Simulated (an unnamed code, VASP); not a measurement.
# HfO2: VASP beside the unnamed code, part 3 of 3

Aim: how closely do two programs agree when they are given the same cell, functional and k mesh? The cell is taken from a series of runs on this material, whose earlier steps may have relaxed, scaled, displaced or heated it; both programs get it as it stands.

VASP 6.6.1 and the unnamed code.

So far: The structure; VASP: zone-centre phonons, PBE, pair 1; the unnamed code: zone-centre phonons, PBE, pair 1; Side by side; VASP: zone-centre phonons, PBE, pair 2; the unnamed code: zone-centre phonons, PBE, pair 2.

### Step 8. The unnamed code: zone-centre phonons, PBE, pair 3

Level of this step: the unnamed code beside VASP: Kohn-Sham DFT, plane waves, PBE (unnamed code).

Second derivatives magnify differences that forces hide, and they need a tight electronic threshold.

The cell is taken from a series of runs on this material, whose earlier steps may have relaxed, scaled, displaced or heated it; both programs get it as it stands.

Contents of input.yaml:

```yaml
crystal:
  lattice:
    - [3.3824786096, 0.0, 0.0]
    - [-1.6912393048, 2.9293124036, 0.0]
    - [0.0, 0.0, 28.308]
  atoms:
    - { symbol: Hf, position: [0.0, 0.0, 0.3532570298] }
    - { symbol: O, position: [0.3333333333, 0.6666666667, 0.3854036341] }
    - { symbol: O, position: [0.6666666667, 0.3333333333, 0.3211104255] }
  periodic: [true, true, false]
kpoints:
  mp_grid: { grid: [9, 9, 1] }
hamiltonian:
  xc: pbe
  pseudopotentials: { kind: paw, paw: { folder: soft_1 } }
scf:
  occupations: { method: fixed }
output:
  eigenvalues: true
phonons:
  method: dfpt
```

Started as:

```bash
$ dft run input.yaml --threads 4 --pin off --max-ram 16384MiB --backend cpu --events-out ev --progress --plain --runs-dir out
```

Numbers of over 12 decimals in the logs are rounded to 6 here.

What it wrote:

```text
[...]
Crystal: 3 atoms, lattice volume = 280.485 Å³
Basis set: ecut = 420 eV, 5507 PW (Γ), exchange–correlation on 48×48×384 points (8 copies of the dense FFT grid, shifted against one another)
Bands: 23, of which v1, the nominal top of the filled ones, is band 19 counted from 1 (18 counted from 0)
Symmetry: 12 space group operations
[...]
k-point 2: bands = [... 15 lower, -10.1077, -8.7956, -8.2102, -7.6073, -2.6450, -1.9000, -1.8884, -0.2571]
  k-point 24: bands = [... 15 lower, -9.9509, -8.7448, -8.6003, -7.5183, -2.5540, -1.8347, -1.5213, 0.7964]
[...]
ASR residual: 1.960e-4 → 0.000e0 eV/Å²; symmetrization residual: 8.120e-6 eV/Å²
[...]
ASR residual per site (eV/Å²): 1.46e-5 1.89e-4 1.96e-4
  Γ frequencies (cm⁻¹): 0.00 0.00 0.00 177.27 177.27 477.95 477.95 481.64 499.92
[...]
[key lines of the parts left out:]
SCF converged after 14 iterations
Free energy (F): -16861.673745 eV
Fermi energy:    -7.458679 eV
```

The job ended after 36 s (4 threads of Arm Neoverse V1, shared host; peak memory 0.98 GiB).

### Step 9. VASP: zone-centre phonons, PBE, pair 3

The same cell, functional and mesh now go to VASP, with its own data sets.

Contents of INCAR:

```
SYSTEM = HfO2
PREC = Accurate
ENCUT = 600
EDIFF = 1E-08
NELM = 120
ISMEAR = 0
SIGMA = 0.01
LREAL = .FALSE.
ALGO = Normal
GGA = PE
NBANDS = 17
LASPH = .TRUE.
LORBIT = 11
LWAVE = .FALSE.
LCHARG = .FALSE.
ISIF = 2
LDIPOL = .TRUE.
IDIPOL = 3
DIPOL = 0.5 0.5 0.353
LVHAR = .TRUE.
IBRION = 8
GGA_COMPAT = .FALSE.
EFERMI = MIDGAP
NELMDL = -8
KPAR = 2
```

Contents of POSCAR:

```
HfO2
1.0
    3.3824786096      0.0000000000      0.0000000000
   -1.6912393048      2.9293124036      0.0000000000
    0.0000000000      0.0000000000     28.3080000000
Hf O
1 2
Direct
    0.0000000000      0.0000000000      0.3532570298
    0.3333333333      0.6666666667      0.3854036341
    0.6666666667      0.3333333333      0.3211104255
```

Contents of KPOINTS:

```
Automatic mesh
0
Gamma
9 9 1
0 0 0
```

The projector-augmented-wave data sets are Hf_pv and O (PBE family, release 64).

Started as:

```bash
$ mpirun -np 2 vasp_std
```

What it wrote:

```text
[... set-up lines as in an earlier step ...]
 entering main loop
       N       E                     dE             d eps       ncg     rms          rms(c)
DAV:   1     0.141450519320E+03    0.14145E+03   -0.10459E+04   520   0.104E+03
DAV:   2    -0.116110338430E+02   -0.15306E+03   -0.14604E+03   583   0.209E+02
DAV:   3    -0.351672453172E+02   -0.23556E+02   -0.23500E+02   448   0.847E+01
DAV:   4    -0.357012351674E+02   -0.53399E+00   -0.53280E+00   620   0.140E+01
[...]
DAV:  28    -0.296350312166E+02   -0.11368E-07    0.19165E-10   490   0.443E-05    0.248E-05
DAV:  29    -0.296350312296E+02   -0.13066E-07    0.15984E-10   321   0.412E-05    0.676E-06
DAV:  30    -0.296350312355E+02   -0.58453E-08    0.23299E-10   411   0.206E-05
   1 F= -.29635031E+02 E0= -.29635031E+02  d E =0.000000E+00
 Linear response reoptimize wavefunctions to high precision
DAV:   1    -0.296350312362E+02   -0.71373E-09    0.24980E-10   405   0.112E-05
DAV:   2    -0.296350312362E+02    0.25466E-10    0.24966E-10   390   0.253E-06
 Linear response DOF=           4
 Linear response progress:
[...]
RMM:  13    -0.364049427799E+00   -0.40880E-07    0.60022E-08  2752   0.423E-05    0.895E-06
RMM:  14    -0.364049447373E+00   -0.19575E-07   -0.43106E-08  2608   0.387E-05    0.387E-06
RMM:  15    -0.364049441706E+00    0.56674E-08    0.13427E-08  2509   0.376E-05    0.278E-07
 first order change of Fermi-energy   0.54928E-04
 force on displaced ion       2 direction 1 :  -7.263   0.002   0.002
 Linear response progress:
  Degree of freedom:   4/  4
       N       E                     dE             d eps       ncg     rms          rms(c)
RMM:   1    -0.394973407473E+00   -0.39497E+00    0.24198E-01   952   0.378E+00
RMM:   2    -0.381367994948E+00    0.13605E-01   -0.10525E-02   717   0.681E-01    0.595E-01
RMM:   3    -0.382052103804E+00   -0.68411E-03   -0.33078E-03   701   0.293E-01    0.375E-01
RMM:   4    -0.383094350825E+00   -0.10422E-02   -0.13086E-03   720   0.207E-01    0.101E-01
[...]
RMM:  26    -0.382976284149E+00   -0.57901E-08    0.27788E-07   675   0.437E-05    0.127E-07
RMM:  27    -0.382976287258E+00   -0.31094E-08    0.21005E-07   690   0.436E-05    0.108E-07
RMM:  28    -0.382976288579E+00   -0.13211E-08    0.30024E-07   655   0.435E-05    0.878E-08
 first order change of Fermi-energy  -0.12751E+01
 force on displaced ion       2 direction 3 :   0.000  -0.000 -11.703
 Linear response finished
```

Parts of OUTCAR (step 9):

```text
  Total       -5.0478110     -5.0478110     -0.3965179      0.0000000      0.0000000      0.0000000
  in kB      -28.8339230    -28.8339230     -2.2649751      0.0000000      0.0000000      0.0000000
  external PRESSURE =     -19.9776071 kB  Pullay stress =       0.0000000 kB

 POSITION                                       TOTAL-FORCE (eV/Angst)
 -----------------------------------------------------------------------------------
      0.00000      0.00000     10.00000        -0.000000      0.000000     -0.000000
     -0.00000      1.95287     10.91001        -0.000000      0.000000     -0.171510
      1.69124      0.97644      9.08999         0.000000      0.000000      0.171510
 -----------------------------------------------------------------------------------
    total drift:                               -0.000000     -0.000000      0.000022

[... 1 part as in an earlier step ...]

[... 1 further part left out ...]
```

### Step 10. Comparison

What differs besides the data sets and the points named for the pairs above, as far as they apply: the data sets hold 38 valence electrons in the unnamed code (on its PAW soft_1 files) and 22 in VASP. Total energies have different zeros and are not compared.

Compared:

```csv
quantity,unnamed code,VASP,difference
frequency 1 of the sorted lists (cm⁻¹),0.0,-44.8,+44.8
```

That frequency is where the two lists differ most. Here are all the zone-centre modes by rising frequency (cm⁻¹; imaginary ones negative). Three are rigid translations and should lie at zero:

```csv
program,modes
unnamed code,"0.0, 0.0, 0.0, 177.3, 177.3, 477.9, 477.9, 481.6, 499.9"
VASP,"-44.8, -0.2, -0.2, 167.2, 167.2, 438.6, 472.4, 472.4, 500.5"
```

Not compared: the zone-centre modes one by one (VASP has an acoustic mode far from zero). Where the cell holds vacuum, a pressure given here is an average over it and none of the material.

### Step 11. Outcome

| Quantity | Value |
| --- | --- |
| difference in frequency 1 of the sorted lists (zone-centre phonons, PBE, pair 1) | 49 cm⁻¹ |
| difference in frequency 1 of the sorted lists (zone-centre phonons, PBE, pair 2) | 44 cm⁻¹ |
| difference in frequency 1 of the sorted lists (zone-centre phonons, PBE, pair 3) | 45 cm⁻¹ |

In words: The difference in frequency 1 of the sorted lists is 49 cm⁻¹ (zone-centre phonons, PBE, pair 1). The data sets hold unlike numbers of valence electrons (38 in the unnamed code and 22 in VASP), so part of the differences may come from the potentials. What causes the difference of the zone-centre phonons, PBE, pair 1 pair stays open here. What causes the difference of the zone-centre phonons, PBE, pair 2 pair stays open here. What causes the difference of the zone-centre phonons, PBE, pair 3 pair stays open here. Such differences can come from data sets, numerical settings and the points named under the comparisons, not from the functional's error against experiment.

### Correction: the dipole correction in a response run

Steps 2 and 5, named below, aren't in this part.

The input of VASP's phonon run in step 2 combines linear response (IBRION = 8) with the dipole correction (LDIPOL). VASP doesn't warn of that, but in this version the combination can spoil the modes that move atoms along the normal. The modes show it: a free slab can be moved in any direction at no cost, so three of them must be zero, yet only two lie within 10 cm⁻¹ of zero.

The rerun leaves the dipole correction out. Changes to INCAR:

```diff
-LDIPOL = .TRUE.
-IDIPOL = 3
-DIPOL = 0.5 0.5 0.353
-LVHAR = .TRUE.
-KPAR = 2
+KPAR = 8
```

KPAR shares the k points among the ranks. The runs side by side:

| run | LDIPOL |
| --- | --- |
| first run | on |
| rerun | off |
| finite displacements | on |

The modes in cm⁻¹, with imaginary ones negative and each column sorted, so that a row need not be the same vibration throughout:

| no. | first run | rerun | finite displacements |
| --- | --- | --- | --- |
| 1 | -49.4 | -0.3 | -0.2 |
| 2 | -0.2 | -0.2 | -0.2 |
| 3 | -0.1 | -0.1 | -0.1 |
| 4 | 157.4 | 158.5 | 158.5 |
| 5 | 235.8 | 235.8 | 236.2 |
| 6 | 457.2 | 462.6 | 463.0 |
| 7 | 462.7 | 493.5 | 499.8 |
| 8 | 499.5 | 499.6 | 500.0 |
| 9 | 516.8 | 515.7 | 515.8 |

Finite displacements (IBRION = 6) are an independent check, and do work with the dipole correction. Row by row, the rerun and that check differ by at most 6.3 cm⁻¹. The first run was on 2 MPI ranks of Intel Xeon Platinum 8375C at 2.90GHz (Ice Lake), shared host. The new runs used another build of VASP 6.6.1, on 8 MPI ranks of AMD EPYC (Zen 5) in a virtual machine, shared host.

Other runs of this study shared this setting, and were rerun too (modes are numbered from the lowest):

| run | quantity | first | rerun |
| --- | --- | --- | --- |
| PBE phonon run, first cell vector 3.350 Å (step 5) | mode 1 (cm⁻¹) | -44.4 | 0.0 |
|  | mode 6 (cm⁻¹) | 448.2 | 480.1 |
| PBE phonon run, first cell vector 3.382 Å (step 9) | mode 1 (cm⁻¹) | -44.8 | -0.2 |
|  | mode 6 (cm⁻¹) | 438.6 | 472.4 |

Row by row, the first run and the rerun differ most at no. 1 (-49.4 against -0.3 cm⁻¹) and no. 7 (462.7 against 493.5 cm⁻¹). The new values replace the first ones. The other numbers above are still those of the first settings.

[Lines on the potential files, build, host, timing and source positions are cut from VASP's logs without a mark.]

[Logs are printed without paths, hosts, clocks, repeated set-up lines and the standing remarks that a program may print on its own settings, such as how far it seeks lower states.]

[Hosts, paths, dates, database ids (printed as entryN), source tags and the programs' standing remarks are cut or masked in the printed files.]

[VASP runs that did not converge can be left out without a line of their own.]
